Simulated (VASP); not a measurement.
Write the native input for VASP 6.6.1 that does the following.

```
Task                   : single point
Functional             : LDA
Potentials or basis    : VASP PAW LDA potentials, release 64 (Ce)
Cutoff                 : 500 eV
k mesh                 : 12 × 12 × 12
Occupations            : methfessel-paxton, width 1 eV
Spin                   : no spin polarisation
Dipole correction      : no
Further INCAR settings : ALGO = Normal; EDIFF = 1e-06; NBANDS = 12
```

The structure of Ce lies in POSCAR:

```
Ce
1.0
    0.0000000000      2.2649297842      2.2649297842
    2.2649297842      0.0000000000      2.2649297842
    2.2649297842      2.2649297842      0.0000000000
Ce
1
Direct
    0.0000000000      0.0000000000      0.0000000000
```

These files were run (other wordings do the same):

INCAR

```
SYSTEM = Ce
PREC     = Accurate       ! precision mode
ENCUT    = 500            ! plane-wave cutoff, eV
EDIFF    = 1E-6           ! SCF threshold, eV
ISMEAR   = 1              ! smearing method
SIGMA    = 1.0            ! smearing width, eV
LREAL    = .FALSE.        ! projectors in reciprocal space
LASPH    = .TRUE.         ! aspherical terms in the spheres
NELM     = 200            ! most SCF steps
ALGO     = Normal         ! electronic algorithm
ISIF     = 2              ! what is computed and relaxed
LWAVE    = .FALSE.        ! write WAVECAR
LCHARG   = .FALSE.        ! write CHGCAR
NBANDS   = 12             ! bands
GGA_COMPAT= .FALSE.      
LMAXMIX  = 6              ! l up to which the mixer works
```

KPOINTS

```
regular mesh
0
G
  12 12 12
  0 0 0
```

Potentials or basis: VASP PAW LDA potentials, release 64 (Ce).

Command:

```sh
$ cat potpaw_LDA.64/Ce/POTCAR > POTCAR
$ mpirun -np 1 vasp_std > vasp.out
```

It gave:

* Pressure: -1.1 GPa
* Band gap on the k mesh: zero (bands 6 and 7 overlap by 0.33 eV)

Caveat: the highest band isn't always empty, so the run may have too few bands; so wide a smearing shifts energies and pressures; spin-orbit coupling is left out, which moves the levels of the heavy elements; semilocal functionals describe open f shells poorly, which spoils levels, moments and volumes.

It took 60 s on 1 thread of Intel Xeon 8259CL, on a shared host, peak memory 0.12 GiB.

Checking the settings:

The output of the VASP run above holds a warning:

```
Your highest band is occupied at some k-points! Unless you are
performing a calculation for an insulator or semiconductor, without
unoccupied bands, you have included TOO FEW BANDS!! Please increase
the parameter NBANDS in file INCAR to ensure that the highest band
is unoccupied at all k-points. It is always recommended to include
a few unoccupied bands to accelerate the convergence of
molecular-dynamics runs (even for insulators or semiconductors),
since the presence of unoccupied bands improves wavefunction
prediction and helps to suppress 'band-crossings'.
```

With 12 bands the highest one wasn't always empty. A run without an empty band can't tell whether further states should be occupied, and if they should, its results are off.

The run was repeated with this line in the INCAR, and nothing else changed:

```
NBANDS = 18
```

The warning no longer appears.

|  | first run | second run |
| --- | --- | --- |
| energy per atom, σ → 0 (eV) | -6.7787 | -6.7849 |
| pressure (GPa) | -1.14 | -1.54 |

With the change the energy per atom falls by 0.0062 eV and the pressure falls by 0.40 GPa. As far as this setting goes, the second run's values are the better ones. The other settings and the input cell are as before, and weren't tested.

Both runs used VASP 6.6.1, the later one in a build with local bug fixes that don't change this comparison. The second took 13 s on one core of an Intel Xeon 6975P-C, on a shared host.
